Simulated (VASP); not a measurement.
TiBr3:

```
Ti Br
1.0
     5.25340    0.00000    0.00000
     0.00000    5.25340    0.00000
     0.00000    0.00000    4.88877
Ti Br
1 3
Direct
  0.50000 0.50000 0.00000
  0.00000 0.50000 0.00000
  0.50000 0.00000 0.00000
  0.50000 0.50000 0.50000
```

The cell was built by a generator and needn't be a form met in nature.

```yaml
Program: VASP 6.6.1
Task: relaxation of cell and atoms
Functional: PBE
Potentials_or_basis: VASP PAW PBE potentials, release 64 (Ti_sv, Br)
Cutoff: 520 eV
k_mesh: 3 × 3 × 3
Occupations: gaussian, width 0.15 eV
Spin: no spin polarisation
```

At the start: pressure 0.1 GPa; volume 33.73 Å³/atom.

How do energy, volume and symmetry change on relaxing?

Over 3 steps the energy falls by 22.6 meV/atom and the volume is 33.75 Å³/atom (+0.1 %); space group Pm-3m (No. 221, to 0.05 Å).

Step by step:
```
step  energy change (eV)  largest force (eV/Å)  pressure (GPa)  volume (Å³)
   1              0.0000                0.0000            0.05       134.92
   2             -0.0810                0.0000           -0.12       135.03
   3             -0.0904                0.0000           -0.12       135.01
```

Final structure:
```
Ti Br
1.0
     5.13226    0.00000    0.00000
     0.00000    5.13226    0.00000
     0.00000    0.00000    5.12581
Ti Br
1 3
Direct
  0.50000 0.50000 0.00000
  0.00000 0.50000 0.00000
  0.50000 0.00000 0.00000
  0.50000 0.50000 0.50000
```

Caveat: the k mesh is coarse (spacing up to 0.43 Å⁻¹), so the values aren't converged; an odd number of electrons without spin polarisation forces a metal; a magnetic or distorted state may lie lower.

Cost: the PBE cell relaxation behind this (4 atoms in its input) took 20 s of wall time on one MPI rank of Intel Xeon 6975P-C (Granite Rapids). Launch command: `mpirun -np 1 vasp_std > vasp.out`. The host was shared with other jobs.

A closer look at the VASP input:

There is a warning in the output of the VASP run above:

```
Your highest band is occupied at some k-points! Unless you are
performing a calculation for an insulator or semiconductor, without
unoccupied bands, you have included TOO FEW BANDS!! Please increase
the parameter NBANDS in file INCAR to ensure that the highest band
is unoccupied at all k-points. It is always recommended to include
a few unoccupied bands to accelerate the convergence of
molecular-dynamics runs (even for insulators or semiconductors),
since the presence of unoccupied bands improves wavefunction
prediction and helps to suppress 'band-crossings'.
```

With 20 bands the highest one wasn't always empty. A run without an empty band can't tell whether further states should be occupied, and if they should, its results are off.

The run was repeated with this line in the INCAR, and nothing else changed:

```
NBANDS = 28
```

The warning no longer appears.

|  | first run | second run |
| --- | --- | --- |
| relaxed volume per atom (Å³) | 33.75 | 33.82 |
| relaxed length of the first cell vector (Å) | 5.132 | 5.131 |
| relaxed length of the third cell vector (Å) | 5.126 | 5.139 |

Here the values hardly move, which could only be known by checking.

Both runs used VASP 6.6.1, the later one in a build with local bug fixes. The second took 21 s on one core of an Intel Xeon 6975P-C, on a shared host.
